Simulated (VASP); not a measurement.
# Ga2PN (P1) in VASP: relaxation of cell and atoms with PBE

Aim: the relaxation of cell and atoms of Ga2PN with PBE.

Everything below comes from runs of VASP 6.6.1. Logs are shortened: lines on timing, memory, paths and dates and some standing lists are left out, and cuts for length are marked.

## 1. Starting point

The typed cell holds 8 atoms: a = 3.560 Å, b = 3.509 Å, c = 9.965 Å, α = 89.79°, β = 90.19°, γ = 89.02°.

The cell was built by a generator and needn't be a form met in nature.

## 2. Relaxation of cell and atoms, PBE

Input file INCAR:

```
ALGO = Fast ; EDIFF = 1E-5
EDIFFG = -0.03 ; ENCUT = 520
GGA = PE ; IBRION = 2
ISIF = 3 ; ISMEAR = 0
ISYM = 0 ; KPAR = 4
LASPH = True ; LCHARG = False
LREAL = Auto ; LWAVE = False
NELM = 80 ; NSW = 110
PREC = Normal ; SIGMA = 0.15
```

Input file KPOINTS:

```
k-points
0
Gamma
  6 6 3
```

Input file POSCAR:

```
Ga2PN
1.0
    3.5601296900      0.0301978000     -0.0058472600
    0.0301978000      3.5087546400      0.0065515700
   -0.0161037800      0.0180434900      9.9649606600
Ga P N
4 2 2
Direct
    0.9749764600      0.0317354700      0.3062406100
    0.9866027700      0.9432207500      0.7013164200
    0.4819821100      0.4682497800      0.4882301700
    0.4676037500      0.4865145000      0.9827788200
    0.9809929400      0.4622228300      0.8561129800
    0.4811010000      0.0144724600      0.1607780600
    0.9846324900      0.4965167700      0.3927057500
    0.5045742100      0.0570583700      0.5878111800
```

Potentials or basis: VASP PAW PBE potentials, release 64 (Ga_d, P, N).

On the command line:

```
cat potpaw_PBE.64/Ga_d/POTCAR potpaw_PBE.64/P/POTCAR potpaw_PBE.64/N/POTCAR > POTCAR
mpirun -np 4 vasp_std > vasp.out
```

OUTCAR:

```text
EDIFF = 1E-5
   EDIFFG = -0.03
   ENCUT = 520
   GGA = PE
   IBRION = 2
   ISIF = 3
   ISMEAR = 0
   ISYM = 0
   LASPH = True
   LREAL = Auto
   NELM = 80
   NSW = 110
   PREC = Normal

 ion  position               nearest neighbor table
   1  0.975  0.032  0.306-   7 1.85   7 2.06   6 2.28   6 2.32
   2  0.987  0.943  0.701-   8 2.08   8 2.21   5 2.28   5 2.39
   3  0.482  0.468  0.488-   8 1.75   7 2.01   7 2.03   8 2.30
   4  0.468  0.487  0.983-   5 2.14   5 2.23   6 2.42   6 2.57
   5  0.981  0.462  0.856-   4 2.14   4 2.23   2 2.28   2 2.39
   6  0.481  0.014  0.161-   1 2.28   1 2.32   4 2.42   4 2.57
   7  0.985  0.497  0.393-   1 1.85   3 2.01   3 2.03   1 2.06
   8  0.505  0.057  0.588-   3 1.75   2 2.08   2 2.21   3 2.30

IMPORTANT INFORMATION: All symmetrisations will be switched off!
NOSYMM: (Re-)initialisation of all symmetry stuff for point group C_1.

----------------------------------------------------------------------------------------

                                     Primitive cell

  volume of cell :     124.4687

  direct lattice vectors                    reciprocal lattice vectors
     3.560129690  0.030197800 -0.005847260     0.280909911 -0.002418483  0.000458341
     0.030197800  3.508754640  0.006551570    -0.002418483  0.285023190 -0.000519998
    -0.016103780  0.018043490  9.964960660     0.000166423 -0.000188811  0.100352236

  length of vectors
     3.560262562  3.508890701  9.964990008     0.280920695  0.285033925  0.100352552

  position of ions in fractional coordinates (direct lattice)
     0.974976460  0.031735470  0.306240610
     0.986602770  0.943220750  0.701316420
     0.481982110  0.468249780  0.488230170
     0.467603750  0.486514500  0.982778820
     0.980992940  0.462222830  0.856112980
     0.481101000  0.014472460  0.160778060
     0.984632490  0.496516770  0.392705750
     0.504574210  0.057058370  0.587811180

  ion indices of the primitive-cell ions
   primitive index   ion index
                 1           1
                 2           2
                 3           3
                 4           4
                 5           5
                 6           6
                 7           7
                 8           8

----------------------------------------------------------------------------------------

 KPOINTS: k-points

Automatic generation of k-mesh.
 Grid dimensions read from file:
 generate k-points for:    6    6    3

 Generating k-lattice:

  Cartesian coordinates                     Fractional coordinates (reciprocal lattice)
     0.046818318 -0.000403081  0.000076390     0.166666667 -0.000000000  0.000000000
    -0.000403081  0.047503865 -0.000086666    -0.000000000  0.166666667  0.000000000
     0.000055474 -0.000062937  0.033450745     0.000000000 -0.000000000  0.333333333

  Length of vectors
     0.046820116  0.047505654  0.033450851

  Shift w.r.t. Gamma in fractional coordinates (k-lattice)
     0.000000000  0.000000000  0.000000000

 Subroutine IBZKPT returns following result:
 ===========================================

 Found     56 irreducible k-points:

 Following reciprocal coordinates:
            Coordinates               Weight
  0.000000  0.000000  0.000000      1.000000
  0.166667  0.000000 -0.000000      2.000000
  0.333333 -0.000000  0.000000      2.000000
  0.500000 -0.000000  0.000000      1.000000
 -0.000000  0.166667  0.000000      2.000000
  0.166667  0.166667 -0.000000      2.000000
[... 16 lines left out ...]
  0.333333 -0.000000  0.333333      2.000000
  0.500000 -0.000000  0.333333      2.000000
 [... further k-points ...]
   k-points           NKPTS =     56   k-points in BZ     NKDIM =     56   number of bands    NBANDS=     43
   number of dos      NEDOS =    301   number of ions     NIONS =      8
   total plane-waves  NPLWV =  22400
   dimension x,y,z NGX =    20 NGY =   20 NGZ =   56
   dimension x,y,z NGXF=    40 NGYF=   40 NGZF=  112
   ions per type =               4   2   2
   NGX,Y,Z   is equivalent  to a cutoff of   9.34,  9.48,  9.34 a.u.
   NGXF,Y,Z  is equivalent  to a cutoff of  18.68, 18.95, 18.68 a.u.
 SYSTEM =  unknown system
   PREC   = normal    normal or accurate (medium, high low for compatibility)
   ISTART =      0    job   : 0-new  1-cont  2-samecut
   ICHARG =      2    charge: 1-file 2-atom 10-const
   ISPIN  =      1    spin polarized calculation?
   LNONCOLLINEAR =      F non collinear calculations
   LSORBIT =      F    spin-orbit coupling
   LASPH  =      T    aspherical Exc in radial PAW
   ENCUT  =  520.0 eV  38.22 Ry    6.18 a.u.   6.62  6.52 18.53*2*pi/ulx,y,z
   NELM   =     80;   NELMIN=  2; NELMDL= -5     # of ELM steps
   EDIFF  = 0.1E-04   stopping-criterion for ELM
   LREAL  =      T    real-space projection
   EDIFFG = -.3E-01   stopping-criterion for IOM
   NSW    =    110    number of steps for IOM
   IBRION =      2    ionic relax: 0-MD 1-quasi-New 2-CG
   NFREE  =      1    steps in history (QN), initial steepest desc. (CG)
   ISIF   =      3    stress and relaxation
   ISYM   =      0    0-nonsym 1-usesym 2-fastsym
   POTIM  = 0.5000    time-step for ionic-motion
   TEBEG  =    0.0;   TEEND  =   0.0 temperature during run
   PSTRESS=    0.0 pullay stress
   NELECT =      72.0000    total number of electrons
   NUPDOWN=      -1.0000    fix difference up-down
   EMIN   =  10.00;   EMAX   =-10.00  energy-range for DOS
   EFERMI =   0.00;   METHOD = LEGACY
   ISMEAR =     0;   SIGMA  =   0.15  broadening in eV -4-tet -1-fermi 0-gaus
   EFERMI_NEDOS =   21; number of points for ismear=-14 and -15
   IALGO  =     68    algorithm
   IMIX   =      4    mixing-type and parameters
     AMIX     =   0.40;   BMIX     =  1.00
     AMIX_MAG =   1.60;   BMIX_MAG =  1.00
  volume/ion in A,a.u.               =      15.56       104.99
  Fermi-wavevector in a.u.,A,eV,Ry     =   1.364056  2.577693 25.315676  1.860650
  Thomas-Fermi vector in A             =   2.490405
   LORBIT       =      0    0 simple, 1 ext, 2 COOP (PROOUT), +10 PAW based schemes
   GGA     = PE    functional components
   LHFCALC =     F    Hartree Fock is set to
   AEXX    =    0.0000 exact exchange contribution
   IVDW    =     0    specifies the selected vdW correction
   LEPSILON=     F    determine dielectric tensor
   LRPA    =     F    only Hartree local field effects (RPA)
 conjugate gradient relaxation of ions
 non-spin polarized calculation
 RMM-DIIS sequential band-by-band and
 Gauss-broadening in eV      SIGMA  =   0.15
  energy-cutoff  :      520.00
  volume of cell :      124.47
 maximum number of plane-waves:      3379
   NGX = 13   NGY = 13   NGZ = 37

--------------------------------------- Ionic step        1  -------------------------------------------

 number of electron      72.0000082 magnetization

 Free energy of the ion-electron system (eV)
  ---------------------------------------------------
  ext. energy  EPLUGINS =         0.00000000
  ---------------------------------------------------
  free energy    TOTEN  =       -39.35310163 eV

  energy without entropy =      -39.34363238  energy(sigma->0) =      -39.34836701

------------------------ aborting loop because EDIFF is reached ----------------------------------------

  FORCE on cell =-STRESS in cart. coord.  units (eV):
  Direction    XX          YY          ZZ          XY          YZ          ZX
  --------------------------------------------------------------------------------------
  -------------------------------------------------------------------------------------
  Total        5.2210260      7.0363193      2.5958360     -0.6166835     -1.2868528      1.3487874
  in kB       67.2057423     90.5724386     33.4139468     -7.9380317    -16.5645406     17.3617713
  external PRESSURE =      63.7307092 kB  Pullay stress =       0.0000000 kB
[... 107 lines left out ...]
  FREE ENERGIE OF THE ION-ELECTRON SYSTEM (eV)
  ---------------------------------------------------
  free  energy   TOTEN  =       -40.6375942843 eV

  energy  without entropy=      -40.6337939467  energy(sigma->0) =      -40.63569412

[... ionic steps 4 to 31 ...]

--------------------------------------- Ionic step       32  -------------------------------------------

 number of electron      72.0000045 magnetization

------------------------ aborting loop because EDIFF is reached ----------------------------------------

  FORCE on cell =-STRESS in cart. coord.  units (eV):
  Direction    XX          YY          ZZ          XY          YZ          ZX
  --------------------------------------------------------------------------------------
  -------------------------------------------------------------------------------------
  Total       -0.0025189      0.0527623      0.0354388      0.0153663     -0.0064167     -0.0050612
  in kB       -0.0318199      0.6665143      0.4476767      0.1941133     -0.0810589     -0.0639354
  external PRESSURE =       0.3607904 kB  Pullay stress =       0.0000000 kB
[... 69 lines left out ...]
  energy  without entropy=      -41.0184483387  energy(sigma->0) =      -41.01871686

--------------------------------------- Ionic step       34  -------------------------------------------

 number of electron      72.0000044 magnetization

 Free energy of the ion-electron system (eV)
  ---------------------------------------------------
  ext. energy  EPLUGINS =         0.00000000
  ---------------------------------------------------
  free energy    TOTEN  =       -41.01913798 eV

  energy without entropy =      -41.01864002  energy(sigma->0) =      -41.01888900

 E-fermi :   5.5395     XC(G=0): -10.5588

 val. band max:        5.2888424089   @ k =   0.0000   0.0000   0.0000
 cond. band min:       5.7137310421   @ k =   0.0000   0.0000   0.0000
 fundamental gap:      0.4248886332
 Fermi energy:         5.5394836073

 k-point     1 :       0.0000    0.0000    0.0000
  band No.  band energies     occupation
      1     -10.5458      2.00000
      2     -10.3051      2.00000
      3      -9.4216      2.00000
      4      -9.4006      2.00000
      5      -9.3996      2.00000
      6      -9.3532      2.00000
[... 1093 lines left out ...]
     42      10.0160      0.00000
     43      11.1011      0.00000

 [... further k-points ...]
[... 5 lines left out ...]
  --------------------------------------------------------------------------------------
  -------------------------------------------------------------------------------------
  Total       -0.0400744     -0.0318935     -0.0136513      0.0148130     -0.0012638      0.0186635
  in kB       -0.5060095     -0.4027118     -0.1723718      0.1870397     -0.0159576      0.2356596
  external PRESSURE =      -0.3603644 kB  Pullay stress =       0.0000000 kB
[... 23 lines left out ...]
  FREE ENERGIE OF THE ION-ELECTRON SYSTEM (eV)
  ---------------------------------------------------
  free  energy   TOTEN  =       -41.0191379763 eV

  energy  without entropy=      -41.0186400223  energy(sigma->0) =      -41.01888900

 reached required accuracy - stopping structural energy minimisation
```

Wall time 12 min (4 MPI ranks of Intel Xeon Platinum 8259CL at 2.50GHz (Skylake/Cascade Lake), shared host); peak memory 0.29 GiB.

What came out:

| Item | Value |
| --- | --- |
| Free energy | -41.0191 eV |
| Relaxed volume | 15.86 Å³/atom |
| Relaxed cell | a = 3.586 Å, b = 3.587 Å, c = 9.865 Å, α = 89.99°, β = 90.01°, γ = 90.04° |
| Space group after relaxing (to 0.05 Å) | P-4m2 (No. 115) |
| Energy gained by relaxing | 208.3 meV/atom |
| Ionic steps | 34 |
| Pressure after relaxing | 0.0 GPa |
| Largest force after relaxing | 0.015 eV/Å |
| Band gap on the k mesh | 0.42 eV, direct |

Forces in eV/Å, atoms in the order of the input:
```
Ga  -0.008  0.006  0.010
Ga  -0.003  0.001 -0.006
Ga   0.004 -0.010 -0.004
Ga   0.007 -0.011 -0.008
P   -0.003  0.002 -0.002
P    0.000  0.004 -0.008
N   -0.006  0.005  0.013
N    0.009  0.003  0.005
```

Step by step:
```
step  energy change (eV)  largest force (eV/Å)  pressure (GPa)  volume (Å³)
   1              0.0000                5.4023            6.37       124.47
   2             -1.1189                1.9507           -6.01       135.91
   3             -1.2845                1.5758           -3.82       131.99
   4             -1.5635                0.8073            0.56       126.21
   5             -1.5672                0.7039            1.37       125.45
   6             -1.6232                0.2984            0.08       126.71
   7             -1.6250                0.3316            0.21       126.95
   8             -1.6400                0.2312           -0.71       127.50
   9             -1.6424                0.1923           -0.59       127.77
  10             -1.6527                0.1565            0.09       126.86
  11             -1.6537                0.1743            0.18       126.66
  12             -1.6543                0.2044            0.36       126.28
  13             -1.6601                0.0876            0.38       126.47
  14             -1.6610                0.0951            0.38       126.53
  15             -1.6615                0.1561            0.37       126.67
  16             -1.6623                0.1089           -0.66       127.59
  17             -1.6630                0.1179           -0.47       127.22
  18             -1.6643                0.0899           -0.28       126.92
  19             -1.6644                0.0705           -0.13       127.01
  20             -1.6644                0.0654           -0.07       126.98
  21             -1.6644                0.0683           -0.10       126.99
  22             -1.6644                0.0639           -0.15       126.98
  23             -1.6644                0.0679           -0.04       126.99
  24             -1.6652                0.0467           -0.10       126.89
  25             -1.6653                0.0753            0.10       126.84
  26             -1.6653                0.0609            0.02       126.86
  27             -1.6658                0.0330            0.05       126.84
  28             -1.6658                0.0333            0.00       126.84
  29             -1.6659                0.0441            0.01       126.82
  30             -1.6659                0.0365            0.09       126.83
  31             -1.6659                0.0396            0.08       126.83
  32             -1.6659                0.0377            0.04       126.83
  33             -1.6659                0.0373            0.03       126.83
  34             -1.6660                0.0150           -0.04       126.89
```

Final structure:
```
Ga P N
1.0
     3.58606   -0.00143   -0.00052
    -0.00129    3.58680    0.00053
    -0.00021    0.00005    9.86493
Ga P N
4 2 2
Direct
  0.98412 0.99479 0.29283
  0.98286 0.99414 0.70124
  0.48269 0.49491 0.49702
  0.48153 0.49645 0.99702
  0.98167 0.49419 0.84957
  0.48376 0.99593 0.14445
  0.98317 0.49480 0.39783
  0.48265 0.99477 0.59602
```

PBE gaps usually lie below the measured ones, often by a third to a half.

Follow-up:

There is a warning in the output of the VASP run above:

```
You have a (more or less) 'small supercell' and for smaller cells
it is recommended to use the reciprocal-space projection scheme!
The real-space optimization is not efficient for small cells and it
is also less accurate ...
Therefore, set LREAL=.FALSE. in the INCAR file.
```

LREAL = Auto evaluates the projectors on a real-space grid. That approximation is meant to save time in large cells, and LREAL = .FALSE. avoids its error.

The run was repeated with this line in the INCAR, and nothing else changed:

```
LREAL = .FALSE.
```

The warning no longer appears.

|  | first run | second run |
| --- | --- | --- |
| energy per atom, σ → 0 (eV) | -5.1274 | -5.1277 |
| relaxed volume per atom (Å³) | 15.86 | 15.86 |
| relaxed length of the first cell vector (Å) | 3.586 | 3.586 |
| relaxed length of the second cell vector (Å) | 3.587 | 3.586 |
| relaxed length of the third cell vector (Å) | 9.865 | 9.866 |
| gap on the k mesh (eV) | 0.42 | 0.43 |

Here the values hardly move, which could only be known by checking.

Both runs used VASP 6.6.1, the later one in a build with local bug fixes. The second took 14 min on one core of an Intel Xeon 6975P-C, on a shared host.
